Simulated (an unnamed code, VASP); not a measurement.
The cost of calculations on AgF

The system is a crystal of composition AgF. A run at the G₀W₀@PBE level (4 atoms, 6×6×2 k mesh) finished in 14 min in VASP, with 1 MPI rank on an AMD EPYC (Zen 5).

Cell: 4 atoms, space group P6_3mc, edges of 3.086, 3.086 and 7.444 Å, angles of 90°, 90° and 120°, 15.35 Å³ per atom. Single points, run with VASP 6.6.1. Settings: a 6×6×2 k mesh; no spin polarisation.

Method    Basis                      Gap (eV)  Pressure (GPa)  Largest force (eV/Å)  Wall time  Hardware                           Notes
PBE       PAW (Ag, F), 600 eV        0.38      3.6             0.086                 22 s       1 MPI rank, AMD EPYC 9R14 (Zen 4)  also forces and stress
r²SCAN    PAW (Ag, F), 520 eV        0.71      0.1             0.016                 78 s       1 MPI rank, AMD EPYC 7R13 (Zen 3)  also forces and stress
HF        PAW (Ag, F), 520 eV        10.68     10.2            0.315                 73 min     1 MPI rank, AMD EPYC (Zen 5)       also forces and stress
HSE06     PAW (Ag, F), 520 eV        1.86      2.8             0.038                 34 min     1 MPI rank, AMD EPYC (Zen 5)       also forces and stress
PBE0      PAW (Ag, F), 520 eV        2.62      2.5             0.043                 38 min     1 MPI rank, Intel Xeon             also forces, stress and fields on a grid
G₀W₀@LDA  PAW (Ag_GW, F_GW), 500 eV  1.49      –               –                     12 min     1 MPI rank, AMD EPYC (Zen 3)       48 bands; screening to 60 eV; PRECFOCK = Fast
G₀W₀@PBE  PAW (Ag_GW, F_GW), 500 eV  1.53      –               –                     14 min     1 MPI rank, AMD EPYC (Zen 5)       99 bands; screening to 150 eV; PRECFOCK = Fast

No ratio to PBE is drawn for the higher levels, since the runs differ in hardware and settings. The 1.49 eV of G₀W₀@LDA is a quasiparticle gap; its starting point has 0.24 eV. The times of r²SCAN, HF, HSE06 and PBE0 include a first step with PBE, which took 12 s, 15 s, 9.3 s and 12 s. Of the 14 min for G₀W₀@PBE, the GW step itself took 12 min.

The cell is the same as above. Single points with forces and stress, computed with the unnamed code. Settings: no spin polarisation.

Method  Basis        k mesh   Gap (eV)  Pressure (GPa)  Largest force (eV/Å)  Hardware                          Notes
PBE     PAW, 420 eV  12×12×4  0.37      3.9             0.094                 2 threads, Arm Neoverse V1        also bands on a path
r²SCAN  PAW, 500 eV  6×6×2    0.75      0.0             0.004                 4 threads, AMD EPYC 7R43 (Zen 3)
HF      PAW, 420 eV  6×6×2    10.83     10.1            0.326                 2 threads, Arm Neoverse V1        also bands on a path
HSE06   PAW, 420 eV  6×6×2    1.88      2.9             0.028                 2 threads, Arm Neoverse V1        also bands on a path

Starting cell: 4 atoms, space group P6_3mc, edges of 3.227, 3.227 and 7.447 Å, angles of 90°, 90° and 120°, 16.80 Å³ per atom. Relaxations of cell and atoms, computed with the unnamed code. Settings: a 12×12×4 k mesh; no spin polarisation. Hardware for each run: 2 threads of an Arm Neoverse V1.

Method  Basis        Relaxed volume (Å³/atom)  Gap (eV)
LDA     PAW, 420 eV  13.71                     0.16
r²SCAN  PAW, 500 eV  15.35                     0.74

Each step of the G₀W₀@PBE run was launched with:
    mpirun -np 1 vasp_std > vasp.out

Each time is the wall time of a single run on a host shared with other jobs, which makes it rough. Gaps are read on the k mesh, which can miss the band edges. The results hold for the settings shown, and need not be converged.

Follow-up:

The output of some of the VASP runs behind these results holds a warning:

```
Automatic setting of frequency mesh for GW failed. Frequency mesh
properly not suitable for determining QP energies. Consider
increasing number of kpoints.
```

The frequency grid is too coarse. The warning speaks of k-points, but it appears when OMEGAMAX/NOMEGA is more than about half the Kohn–Sham gap, and a denser frequency grid ends it on the same k mesh.

Each run in the table below was done again with the change shown and all else as before, and then once more to test whether that is enough. The warning no longer appears. No other runs are compared here.

| run | change | quantity | first run | second run | third run |
| --- | --- | --- | --- | --- | --- |
| AgF, PBE, 6×6×2 mesh | NOMEGA 96 → 192, then NOMEGA 288 | quasiparticle gap (eV) | 1.53 | 1.32 | 1.42 |
| AgF, LDA, 6×6×2 mesh | NOMEGA 96 → 192, then NOMEGA 288 | quasiparticle gap (eV) | 1.49 | 1.42 | 1.41 |

The first change moves the values by up to 0.21 eV, and the next by up to 0.10 eV, which is a guide to the uncertainty that this setting still leaves. The k mesh, the bands and the response cutoff are unchanged, so this says nothing about their convergence.

All runs used VASP 6.6.1, the later ones in a build with local bug fixes that don't change this comparison. The second runs took 299 s to 17 min each on one core of an Intel Xeon, on a shared host.

One of the unnamed-code runs was started with `dft run input.yaml --threads 2 --pin off --max-ram 2211MiB --backend cpu --events-out ev --progress --plain --runs-dir out`.
